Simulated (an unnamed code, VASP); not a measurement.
# Al: VASP beside the unnamed code, part 2 of 2

Aim: how closely do two programs agree when they are given the same cell, functional and k mesh? The structure shown is the start of the unnamed-code relaxation below; VASP solves that cell, so the two are compared at the walk's first step.

VASP 6.6.1 and the unnamed code.

So far. Step 3 (VASP: single point, PBEsol, start cell, pair 1): The run ends at a pressure of -0.77 GPa, with forces up to 0.14 eV/Å.

## (5) the unnamed code: relaxation, PBEsol

Level of this step: the unnamed code beside VASP: Kohn-Sham DFT, plane waves, PBEsol (unnamed code).

The two programs are compared at the cell with which this relaxation starts, whose forces are those of its first step.

The structure compared here is the start of the unnamed-code relaxation; VASP solves that cell, so the two are compared at the walk's first step.

Input file input.yaml:

```yaml
crystal:
  lattice:
    - [1.9468776484, 1.9468776484, 0.0]
    - [-1.9468776484, 1.9468776484, 0.0]
    - [0.0, 0.0, 31.8800272]
  atoms:
    - { symbol: Al, position: [0.0, 0.0, 0.2018072058] }
    - { symbol: Al, position: [0.5, 0.5, 0.2672519677] }
    - { symbol: Al, position: [0.0, 0.0, 0.3326967297] }
  periodic: [true, true, false]
kpoints:
  mp_grid: { grid: [16, 16, 1] }
hamiltonian:
  xc: pbesol
  pseudopotentials: { kind: paw, paw: { folder: soft_1 }, xc_functional: pbe }
scf:
  occupations: { method: methfessel_paxton, width: 0.2 }
output:
  forces: true
  stress: true
  eigenvalues: true
relax:
  adjacent_minimum: "off"
  f_tol: 0.001
  max_steps: 60
  cell: { stress_2d_tol: 0.002 }
```

Run with:

```console
dft run input.yaml --threads 4 --pin off --max-ram 16384MiB --backend cpu --events-out ev --progress --plain --runs-dir out
```

Numbers of over 12 decimals in the logs are rounded to 6 here.

The log of the run:

```text
[...]
Crystal: 3 atoms, lattice volume = 241.672 Å³
Basis set: ecut = 420 eV, 4815 PW (Γ), exchange–correlation on 40×40×432 points (8 copies of the dense FFT grid, shifted against one another)
Bands: 9, of which v1, the nominal top of the filled ones, is band 5 counted from 1 (4 counted from 0)
Symmetry: 16 space group operations
[...]
k-points: 45 of 256
[...]
° read free of the cell's end (the report's vacuum.weakly_bound_levels)
--- Relaxed structure (7 steps of the walk, 7 accepted, 2 SCFs on fresh bases) ---
[...]
cell:  # Å, volume = 235.9779 Å³
    - [1.923806, 1.923806, 0.0]
    - [-1.923806, 1.923806, 0.0]
    - [0.0, 0.0, 31.8800272]
  atoms:
    - { symbol: Al, position: [0, 0, 0.199242] }
    - { symbol: Al, position: [0.5, 0.5, 0.267252] }
    - { symbol: Al, position: [0, 0, 0.335262] }
[key lines of the parts left out:]
SCF converged after 10 iterations
Free energy (F): -1572.609402 eV
Fermi energy:    -4.254772 eV
P = ½ c Tr σ = -0.0003 N/m
```

It took 21 s on 4 threads of Arm Neoverse V2, shared host; peak memory 0.53 GiB.

## (6) VASP: single point, PBEsol, start cell, pair 2

The same cell, functional, mesh and smearing now go to VASP, with its own data sets.

Input file INCAR:

```
SYSTEM = Al
PREC = Accurate
ENCUT = 400
EDIFF = 1E-06
NELM = 120
ISMEAR = 1
SIGMA = 0.2
LREAL = .FALSE.
ALGO = Normal
GGA = PS
NBANDS = 10
LORBIT = 11
LWAVE = .FALSE.
LCHARG = .FALSE.
ISIF = 2
LDIPOL = .TRUE.
IDIPOL = 3
DIPOL = 0.5 0.5 0.267
LVHAR = .TRUE.
LASPH = .TRUE.
GGA_COMPAT = .FALSE.
NELMDL = -8
KPAR = 2
```

Input file POSCAR:

```
Al
1.0
    1.9468780000      1.9468780000      0.0000000000
   -1.9468780000      1.9468780000      0.0000000000
    0.0000000000      0.0000000000     31.8800270000
Al
3
Direct
    0.0000000000      0.0000000000      0.2018072005
    0.5000000000      0.5000000000      0.2672519694
    0.0000000000      0.0000000000      0.3326967383
```

Input file KPOINTS:

```
Automatic mesh
0
Gamma
16 16 1
0 0 0
```

PAW data sets: Al (PBE family, release 64).

Run with:

```console
mpirun -np 2 vasp_std
```

The log of the run:

```text
[banner, memory and clock lines left out]
running    2 mpi-ranks, on    1 nodes
[...]
[... a notice as in an earlier step ...]

 LDA part: xc-table for (Slater+PW92), standard interpolation
 POSCAR, INCAR and KPOINTS ok, starting setup
[...]
entering main loop
       N       E                     dE             d eps       ncg     rms          rms(c)
DAV:   1     0.259074099263E+02    0.25907E+02   -0.24823E+03   900   0.456E+02
DAV:   2    -0.110172057139E+02   -0.36925E+02   -0.34219E+02  1468   0.858E+01
DAV:   3    -0.117802281768E+02   -0.76302E+00   -0.75688E+00  1152   0.151E+01
DAV:   4    -0.118021897639E+02   -0.21962E-01   -0.21926E-01  1288   0.324E+00
[...]
DAV:  22    -0.112241127226E+02   -0.64184E-05   -0.27937E-07   836   0.115E-03    0.408E-04
DAV:  23    -0.112241151078E+02   -0.23852E-05   -0.35854E-08   850   0.536E-04    0.109E-04
DAV:  24    -0.112241156053E+02   -0.49752E-06   -0.18734E-09   782   0.205E-04
   1 F= -.11224116E+02 E0= -.11224690E+02  d E =0.172403E-02
```

Parts of OUTCAR (step 6):

```text
  Total       -0.3166801     -0.3166801      0.4776409      0.0000000      0.0000000     -0.0000000
  in kB       -2.0994482     -2.0994482      3.1665467      0.0000000      0.0000000     -0.0000000
  external PRESSURE =      -0.3441166 kB  Pullay stress =       0.0000000 kB

 POSITION                                       TOTAL-FORCE (eV/Angst)
 -----------------------------------------------------------------------------------
      0.00000      0.00000      6.43362         0.000000      0.000000     -0.116473
      0.00000      1.94688      8.52000         0.000000      0.000000     -0.000000
      0.00000      0.00000     10.60638        -0.000000     -0.000000      0.116473
 -----------------------------------------------------------------------------------
    total drift:                                0.000000     -0.000000     -0.000009

  FREE ENERGIE OF THE ION-ELECTRON SYSTEM (eV)
  ---------------------------------------------------
  free  energy   TOTEN  =       -11.2241156053 eV

  energy  without entropy=      -11.2258396343  energy(sigma->0) =      -11.22469028

[... 3 further parts left out ...]
[key lines of the parts left out:]
E-fermi :  -1.8191
```

The run ends at a pressure of -0.03 GPa, with forces up to 0.12 eV/Å.

## (7) Side by side

Forces (eV/Å; atoms numbered as in POSCAR):

```
atom       unnamed x, y, z          VASP x, y, z
 Al1  0.000, 0.000, -0.112  0.000, 0.000, -0.116
 Al2   0.000, 0.000, 0.000   0.000, 0.000, 0.000
 Al3   0.000, 0.000, 0.112   0.000, 0.000, 0.116
```

The forces differ by 2.1 meV/Å r.m.s., which is 3.8 % of the r.m.s. force of 0.055 eV/Å (both taken over all components). With vacuum in the cell, a pressure given here is an average over mostly empty space and none of the material.

## (8) the unnamed code: relaxation, PBEsol

The two programs are compared at the cell with which this relaxation starts, whose forces are those of its first step. This pair takes another cell of the material, with 6 atoms against 3 for the pair before.

The structure compared here is the start of the unnamed-code relaxation; VASP solves that cell, so the two are compared at the walk's first step.

input.yaml, the sections that differ from step 5:

```yaml
crystal:
  lattice:
    - [1.9228979708, 1.9228979708, 0.0]
    - [-3.7081466103, 3.7081466103, 0.0]
    - [0.0, 0.0, 31.8800272]
  atoms:
    - { symbol: Al, position: [0.8223545735, 0.4515041288, 0.1962340462] }
    - { symbol: Al, position: [0.1776454265, -0.0484958712, 0.1962340462] }
    - { symbol: Al, position: [0.2793621528, 0.25, 0.2672519677] }
    - { symbol: Al, position: [0.7206378472, 0.75, 0.2672519677] }
    - { symbol: Al, position: [0.1776454265, 0.5484958712, 0.3382698892] }
    - { symbol: Al, position: [0.8223545735, 0.0484958712, 0.3382698892] }
  periodic: [true, true, false]
kpoints:
  mp_grid: { grid: [14, 8, 1] }
relax:
  adjacent_minimum: "off"
  f_tol: 0.002
  max_steps: 120
  cell: { stress_2d_tol: 0.005 }
# hamiltonian, scf, output: as in step 5
```

Run with:

```console
dft run input.yaml --threads 4 --pin off --max-ram 16384MiB --backend cpu --events-out ev --progress --plain --runs-dir out
```

The log of the run:

```text
[...]
Crystal: 6 atoms, lattice volume = 454.634 Å³
Basis set: ecut = 420 eV, 8931 PW (Γ), exchange–correlation on 40×72×432 points (8 copies of the dense FFT grid, shifted against one another)
Bands: 15, of which v1, the nominal top of the filled ones, is band 9 counted from 1 (8 counted from 0)
Symmetry: 4 space group operations
[...]
k-points: 40 of 112
[...]
- [1.979695, 1.979695, 0.0]
    - [-3.414654, 3.414654, 0.0]
    - [0.0, 0.0, 31.8800272]
  atoms:
    - { symbol: Al, position: [0.749999, 0.416616, 0.194343] }
    - { symbol: Al, position: [0.250001, -0.083384, 0.194343] }
    - { symbol: Al, position: [0.250001, 0.25, 0.2672519677] }
    - { symbol: Al, position: [0.749999, 0.750000, 0.2672519677] }
    - { symbol: Al, position: [0.250001, 0.583384, 0.340161] }
    - { symbol: Al, position: [0.749999, 0.083384, 0.340161] }
[key lines of the parts left out:]
SCF converged after 10 iterations
Free energy (F): -3145.692305 eV
Fermi energy:    -3.779965 eV
P = ½ c Tr σ = -0.0015 N/m
```

The job ended after 67 s (4 threads of Arm Neoverse V2, shared host; peak memory 0.82 GiB).

## (9) VASP: single point, PBEsol, start cell, pair 3

The same cell, functional, mesh and smearing now go to VASP, with its own data sets.

INCAR, as its differences from that of step 6:

```diff
@@ -10,3 +10,3 @@
 GGA = PS
-NBANDS = 10
+NBANDS = 15
 LORBIT = 11
```

Input file POSCAR:

```
Al
1.0
    1.9228980000      1.9228980000      0.0000000000
   -3.7081470000      3.7081470000      0.0000000000
    0.0000000000      0.0000000000     31.8800270000
Al
6
Direct
    0.8223543318      0.4515040801      0.1962340559
    0.1776454081      0.9515040801      0.1962340559
    0.2793621919      0.2500000674      0.2672519694
    0.7206378081      0.7499999326      0.2672519694
    0.1776454081      0.5484957851      0.3382698829
    0.8223545919      0.0484959199      0.3382698829
```

Input file KPOINTS:

```
Automatic mesh
0
Gamma
14 8 1
0 0 0
```

Run with:

```console
mpirun -np 2 vasp_std
```

The log of the run:

```text
[banner, memory and clock lines left out]
running    2 mpi-ranks, on    1 nodes
[...]
[... a notice as in an earlier step ...]

 LDA part: xc-table for (Slater+PW92), standard interpolation
 POSCAR, INCAR and KPOINTS ok, starting setup
[...]
entering main loop
       N       E                     dE             d eps       ncg     rms          rms(c)
DAV:   1     0.638198496162E+02    0.63820E+02   -0.45424E+03  1200   0.640E+02
DAV:   2    -0.206463155873E+02   -0.84466E+02   -0.79085E+02  1714   0.128E+02
DAV:   3    -0.237332927893E+02   -0.30870E+01   -0.30567E+01  1481   0.286E+01
DAV:   4    -0.238567864568E+02   -0.12349E+00   -0.12339E+00  2113   0.700E+00
[...]
DAV:  23    -0.226705515604E+02   -0.45711E-05   -0.75019E-08  1055   0.147E-03    0.349E-04
DAV:  24    -0.226705547094E+02   -0.31489E-05   -0.33506E-08   887   0.830E-04    0.192E-04
DAV:  25    -0.226705554385E+02   -0.72915E-06   -0.71689E-09   936   0.549E-04
   1 F= -.22670555E+02 E0= -.22670994E+02  d E =0.131466E-02
```

From OUTCAR (step 9):

```text
  Total       -1.3910735     -1.3910735      0.6186577      1.5403063      0.4250208     -0.4250208
  in kB       -4.9022878     -4.9022878      2.1802141      5.4281995      1.4978175     -1.4978174
  external PRESSURE =      -2.5414538 kB  Pullay stress =       0.0000000 kB

 POSITION                                       TOTAL-FORCE (eV/Angst)
 -----------------------------------------------------------------------------------
     -0.09294      3.25555      6.25595        -0.142499     -0.236256     -0.070105
     -3.18672      3.86991      6.25595         0.236256      0.142499     -0.070105
     -0.38985      1.46422      8.52000         0.087386      0.087386      0.000000
     -1.39540      4.16682      8.52000        -0.087386     -0.087386      0.000000
     -1.69231      2.37550     10.78405         0.142499      0.236256      0.070105
      1.40147      1.76113     10.78405        -0.236256     -0.142499      0.070105
 -----------------------------------------------------------------------------------
    total drift:                               -0.000019     -0.000007      0.000073

  FREE ENERGIE OF THE ION-ELECTRON SYSTEM (eV)
  ---------------------------------------------------
  free  energy   TOTEN  =       -22.6705554385 eV

  energy  without entropy=      -22.6718700945  energy(sigma->0) =      -22.67099366

[... 3 further parts left out ...]
[key lines of the parts left out:]
E-fermi :  -1.4425
```

The run ends at a pressure of -0.25 GPa, with forces up to 0.28 eV/Å.

## (10) Side by side

Forces (eV/Å; atoms numbered as in POSCAR):

```
atom         unnamed x, y, z            VASP x, y, z
 Al1  -0.142, -0.235, -0.065  -0.142, -0.236, -0.070
 Al2    0.235, 0.142, -0.065    0.236, 0.142, -0.070
 Al3     0.087, 0.087, 0.000     0.087, 0.087, 0.000
 Al4   -0.087, -0.087, 0.000   -0.087, -0.087, 0.000
 Al5     0.142, 0.235, 0.065     0.142, 0.236, 0.070
 Al6   -0.235, -0.142, 0.065   -0.236, -0.142, 0.070
```

The forces differ by 2.4 meV/Å r.m.s., which is 1.7 % of the r.m.s. force of 0.140 eV/Å (both taken over all components). With vacuum in the cell, a pressure given here is an average over mostly empty space and none of the material.

## (11) What came out

* r.m.s. force difference (single point, PBEsol, start cell, pair 1): 2.2 meV/Å
* r.m.s. force difference (single point, PBEsol, start cell, pair 2): 2.1 meV/Å
* r.m.s. force difference (single point, PBEsol, start cell, pair 3): 2.4 meV/Å

The r.m.s. force difference is 2.4 meV/Å (single point, PBEsol, start cell, pair 3), within the 12 meV/Å picked in this series as the mark of a large difference. 10 further runs of this series are not shown here. How closely two codes agree says nothing of how well the functional describes the real material.

[Lines on the potential files, build, host, timing and source positions are cut from VASP's logs without a mark.]

[Logs are printed without paths, hosts, clocks, repeated set-up lines and the standing remarks that a program may print on its own settings, such as how far it seeks lower states.]

[Hosts, paths, dates, database ids (printed as entryN), source tags and the programs' standing remarks are cut or masked in the printed files.]
